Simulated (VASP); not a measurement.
# LaBiS2O: structure and properties in VASP, part 7 of 7

Wanted: the relaxed cell of LaBiS2O and its properties. The start is a computed cell from the Materials Project.

VASP 6.6.1, plane waves and PAW; the level of theory is named at each step.

So far, least gap on mesh and path (eV): step 5 (bands along the symmetry lines (r2SCAN)) 1.12; step 8 (bands along the symmetry lines (r2SCAN + SOC)) 0.663.

## Step 9: Band structure (TB-mBJ)

This step: TB-mBJ; plane waves and PAW (La, Bi_d, S, O) (VASP 6.6.1).

Levels along the symmetry lines show where the bands peak and cross; KPOINTS_OPT computes them in the converged potential. TB-mBJ is a local potential fitted to gaps: it costs far less than a hybrid but gives no energy.

INCAR

```
SYSTEM = LaBiS2O
PREC = Accurate
ENCUT = 520
EDIFF = 1E-06
NELM = 150
ISMEAR = 0
SIGMA = 0.05
LREAL = .FALSE.
ALGO = Normal
METAGGA = MBJ
LASPH = .TRUE.
NBANDS = 68
LORBIT = 11
LWAVE = .FALSE.
LCHARG = .FALSE.
KPAR = 8
```

POSCAR

```
LaBiS2O
1.0
    4.0408216444      0.0000000000      0.0000000000
    0.0000000000      4.0408216444      0.0000000000
    0.0000000000      0.0000000000     14.1264444717
La Bi S O
2 2 4 2
Direct
    0.5000000000      0.0000000000      0.5884187759
    0.0000000000      0.5000000000      0.4115812241
    0.0000000000      0.5000000000      0.8679425451
    0.5000000000      0.0000000000      0.1320574549
    0.5000000000      0.0000000000      0.8900394487
    0.0000000000      0.5000000000      0.1099605513
    0.0000000000      0.5000000000      0.6914764398
    0.5000000000      0.0000000000      0.3085235602
    0.0000000000      0.0000000000      0.5000000000
    0.5000000000      0.5000000000      0.5000000000
```

KPOINTS

```
Automatic mesh
0
Gamma
6 6 2
0 0 0
```

KPOINTS_OPT

```
Line mode
12
Line-mode
Reciprocal
  0.00000000   0.00000000   0.00000000 GAMMA
  0.00000000   0.50000000   0.00000000 X

  0.00000000   0.50000000   0.00000000 X
  0.50000000   0.50000000   0.00000000 M

  0.50000000   0.50000000   0.00000000 M
  0.00000000   0.00000000   0.00000000 GAMMA

  0.00000000   0.00000000   0.00000000 GAMMA
  0.00000000   0.00000000   0.50000000 Z

  0.00000000   0.00000000   0.50000000 Z
  0.00000000   0.50000000   0.50000000 R

  0.00000000   0.50000000   0.50000000 R
  0.50000000   0.50000000   0.50000000 A

  0.50000000   0.50000000   0.50000000 A
  0.00000000   0.00000000   0.50000000 Z

  0.00000000   0.50000000   0.00000000 X
  0.00000000   0.50000000   0.50000000 R

  0.50000000   0.50000000   0.00000000 M
  0.50000000   0.50000000   0.50000000 A
```

Potentials, in the order of the species: La, Bi_d, S and O (PBE family, release 64).

Command:

```console
> mpirun -np 8 vasp_std
```

Output:

```text
[... set-up lines as in an earlier step ...]
 entering main loop
       N       E                     dE             d eps       ncg     rms          rms(c)
DAV:   1     0.437650784384E+04    0.43765E+04   -0.36017E+04  3092   0.182E+03
DAV:   2     0.353455429646E+04   -0.84195E+03   -0.75286E+03  2800   0.469E+02
DAV:   3     0.330757592073E+04   -0.22698E+03   -0.21328E+03  3024   0.212E+02
DAV:   4     0.327934350564E+04   -0.28232E+02   -0.27245E+02  3656   0.725E+01
[...]
DAV:   8     0.325425978734E+04    0.32021E+02   -0.75011E+02  4920   0.121E+02    0.431E+01
DAV:   9     0.327805428734E+04    0.23794E+02   -0.15461E+02  5024   0.520E+01    0.297E+01
DAV:  10     0.329225482672E+04    0.14201E+02   -0.35410E+01  4928   0.220E+01    0.249E+01
[... 130 further cycles ...]
DAV: 141     0.332401806169E+04   -0.12403E+02   -0.10513E+03  3800   0.132E+02    0.160E+02
DAV: 142    -0.143016107509E+03   -0.34670E+04   -0.24966E+04  3944   0.150E+03    0.178E+02
DAV: 143     0.318321630829E+04    0.33262E+04   -0.28936E+03  5036   0.252E+02    0.177E+02
DAV: 144     0.328379306114E+04    0.10058E+03   -0.12832E+03  4824   0.136E+02    0.154E+02
[...]
DAV: 148     0.333469624521E+04    0.52296E-01   -0.18266E+01  4044   0.209E+01    0.185E+02
DAV: 149     0.333635914926E+04    0.16629E+01   -0.58093E+00  4536   0.129E+01    0.181E+02
DAV: 150     0.328567545176E+04   -0.50684E+02   -0.25179E+02  4336   0.893E+01
 -----------------------------------------------------------------------------
|                                                                             |
|           W    W    AA    RRRRR   N    N  II  N    N   GGGG   !!!           |
|           W    W   A  A   R    R  NN   N  II  NN   N  G    G  !!!           |
|           W    W  A    A  R    R  N N  N  II  N N  N  G       !!!           |
|           W WW W  AAAAAA  RRRRR   N  N N  II  N  N N  G  GGG   !            |
|           WW  WW  A    A  R   R   N   NN  II  N   NN  G    G                |
|           W    W  A    A  R    R  N    N  II  N    N   GGGG   !!!           |
|                                                                             |
|     The electronic self-consistency was not achieved in the given           |
|     number of steps (NELM). The forces and other quantities evaluated       |
|     might not be reliable so examine the results carefully. If you find     |
|     spurious results, we suggest increasing NELM, if you were close to      |
|     convergence or switching to a different ALGO or adjusting the           |
|     density mixing parameters otherwise.                                    |
|                                                                             |
 -----------------------------------------------------------------------------

   1 F= 0.32856755E+04 E0= 0.32856755E+04  d E =-.536435E-25
 Start KPOINTS_OPT (optional k-point list driver)
k-point batch [1-20\108]
       N       E                     dE             ncg
DAV:   1     0.207180644516E+05   -0.11003E+05     4056
DAV:   2    -0.178185271468E+04   -0.22500E+05     5192
DAV:   3    -0.643709087927E+04   -0.46552E+04     5408
DAV:   4    -0.723614882913E+04   -0.79906E+03     5440
[...]
DAV:  30    -0.734789380160E+04   -0.49021E-05     3080
DAV:  31    -0.734789380279E+04   -0.11932E-05     3008
DAV:  32    -0.734789380316E+04   -0.37563E-06     2960
[...]
k-point batch [101-108\108]
       N       E                     dE             ncg
DAV:   1     0.375199303120E+05   -0.16240E+05     1616
DAV:   2     0.285953915886E+05   -0.89245E+04     1984
DAV:   3     0.267754954261E+05   -0.18199E+04     2164
DAV:   4     0.264802992594E+05   -0.29520E+03     2168
[...]
DAV:  29     0.264423768763E+05   -0.33414E-05     1384
DAV:  30     0.264423768747E+05   -0.16410E-05     1384
DAV:  31     0.264423768740E+05   -0.70039E-06     1304
```

Run time: 26 min. Hardware: 8 MPI ranks of AMD EPYC 7R43, shared host; peak memory 5.7 GiB.

Parts of OUTCAR (step 9):

```text
 k-point     1 :       0.0000    0.0000    0.0000
  band No.  band energies     occupation
    ...
     40       7.4768      2.00000
     41       7.4882      2.00000
     42       7.7541      2.00000
     43       7.7546      2.00000
     44       7.8373      2.00000
     45      12.2445      0.00000
     46      13.6802      0.00000
     47      13.6925      0.00000
     48      13.6970      0.00000
     49      13.7374      0.00000
    ...

  Total     -100.3154246   -100.3154246    -70.6519546      0.0000000      0.0000000      0.0000000
  in kB     -696.7966720   -696.7966720   -490.7525142      0.0000000      0.0000000      0.0000000
  external PRESSURE =    -628.1152861 kB  Pullay stress =       0.0000000 kB

 POSITION                                       TOTAL-FORCE (eV/Angst)
 -----------------------------------------------------------------------------------
      2.02041      0.00000      8.31227        -0.000000      0.000000    -49.507843
      0.00000      2.02041      5.81418        -0.000000      0.000000     49.507843
      0.00000      2.02041     12.26094         0.000000      0.000000      3.031866
      2.02041      0.00000      1.86550        -0.000000      0.000000     -3.031866
      2.02041      0.00000     12.57309         0.000000      0.000000      6.554595
      0.00000      2.02041      1.55335         0.000000      0.000000     -6.554595
      0.00000      2.02041      9.76810        -0.000000      0.000000      3.850137
      2.02041      0.00000      4.35834         0.000000      0.000000     -3.850137
      0.00000      0.00000      7.06322         0.000000      0.000000      0.000000
      2.02041      2.02041      7.06322         0.000000     -0.000000      0.000000
 -----------------------------------------------------------------------------------
    total drift:                                0.000000     -0.000000      0.000000

  FREE ENERGIE OF THE ION-ELECTRON SYSTEM (eV)
  ---------------------------------------------------
  free  energy   TOTEN  =      3285.6754517587 eV

  energy  without entropy=     3285.6754517587  energy(sigma->0) =     3285.67545176

[... 9 parts as in an earlier step ...]

[... 10 further parts left out ...]
[key lines of the parts left out:]
E-fermi :   8.9913
```

The electronic loop ended without reaching EDIFF, so its numbers are not used.

## Step 10: Summary of results

* relaxed volume: 23.07 Å³/atom
* relaxed conventional cell a, b, c: 4.041, 4.041, 14.126 Å
* space group after relaxing, within 0.02 Å: P4/nmm (No. 129)
* band gap: 1.12 eV, direct
* gap among the points of the DOS mesh alone, an upper bound: 1.12 eV
* strongest peak of ε2, mean over directions: 2.85 eV
* ε1 at zero frequency, no local fields, mean: 11.8
* band gap (r2SCAN + SOC): 0.663 eV, direct

With r2SCAN, LaBiS2O relaxes to 23.07 Å³/atom in space group P4/nmm (held by the symmetry of the run) and has a direct gap of 1.12 eV. Not obtained: band structure (TB-mBJ), because the run did not converge. Bands along the symmetry lines (r2SCAN): On this path the gap is direct, 1.12 eV, with the valence top at X and the conduction bottom at X. Bands along the symmetry lines (r2SCAN + SOC): The path shows a direct gap of 0.66 eV (valence top between Γ and X, conduction bottom between Γ and X). Semilocal functionals usually underestimate gaps. No search among competing phases was made, and a listed structure need not be the one stable at ambient conditions. All values are for a static lattice at zero temperature.

## Mending the failed run

The band run in step 9 didn't reach self-consistency in the 150 steps that NELM allowed. Late in its longest cycle it stood at:

```text
DAV: 148     0.333469624521E+04    0.52296E-01   -0.18266E+01  4044   0.209E+01    0.185E+02
DAV: 149     0.333635914926E+04    0.16629E+01   -0.58093E+00  4536   0.129E+01    0.181E+02
DAV: 150     0.328567545176E+04   -0.50684E+02   -0.25179E+02  4336   0.893E+01
```

VASP says so:

```text
 -----------------------------------------------------------------------------
|                                                                             |
|           W    W    AA    RRRRR   N    N  II  N    N   GGGG   !!!           |
|           W    W   A  A   R    R  NN   N  II  NN   N  G    G  !!!           |
|           W    W  A    A  R    R  N N  N  II  N N  N  G       !!!           |
|           W WW W  AAAAAA  RRRRR   N  N N  II  N  N N  G  GGG   !            |
|           WW  WW  A    A  R   R   N   NN  II  N   NN  G    G                |
|           W    W  A    A  R    R  N    N  II  N    N   GGGG   !!!           |
|                                                                             |
|     The electronic self-consistency was not achieved in the given           |
|     number of steps (NELM). The forces and other quantities evaluated       |
|     might not be reliable so examine the results carefully. If you find     |
|     spurious results, we suggest increasing NELM, if you were close to      |
|     convergence or switching to a different ALGO or adjusting the           |
|     density mixing parameters otherwise.                                    |
|                                                                             |
 -----------------------------------------------------------------------------
```

The first run and the new tries:

| run | outcome | wall time |
| --- | --- | --- |
| first run | not converged after 150 cycles | 26 min |
| the same settings | not converged after 150 cycles | 13 min |
| gentler mixing of the density and more electronic steps | not converged after 500 cycles | 31 min |
| the data sets La_GW + Bi_d_GW + S_GW + O_GW at 520 eV and more electronic steps | converged after 46 cycles | 5.3 min |

The first run was on 8 MPI ranks of AMD EPYC 7R43 (Zen 3), shared host. The new runs used another build of VASP 6.6.1, on 16 MPI ranks of AMD EPYC (Zen 5) in a virtual machine, shared host. The input that worked differs from the first in these lines:

```diff
-NELM = 150
+NELM = 300
-NBANDS = 68
```

Started by `mpirun -np 16 vasp_std`, it ends with:

```text
DAV:  44     0.332997363126E+04    0.11194E-03   -0.19201E-07  1800   0.148E-02    0.217E-04
DAV:  45     0.332997365671E+04    0.25451E-04   -0.17062E-07  1800   0.137E-02    0.127E-04
DAV:  46     0.332997365572E+04   -0.99160E-06   -0.14943E-07  1784   0.135E-02
   1 F= 0.33299737E+04 E0= 0.33299737E+04  d E =-.219531E-16
```

Among its results: gap 1.329 eV. The run that converged has the data sets La_GW, Bi_d_GW, S_GW and O_GW in place of La, Bi_d, S and O. Gentler mixing on the first data sets didn't help. The new run's energies have another zero than those of runs on the first data sets.

[Lines on the potential files, build, host, timing and source positions are cut from VASP's logs without a mark.]

[Logs are printed without paths, hosts, clocks, repeated set-up lines and the standing remarks that a program may print on its own settings, such as how far it seeks lower states.]

[Hosts, paths, dates, database ids (printed as entryN), source tags and the programs' standing remarks are cut or masked in the printed files.]
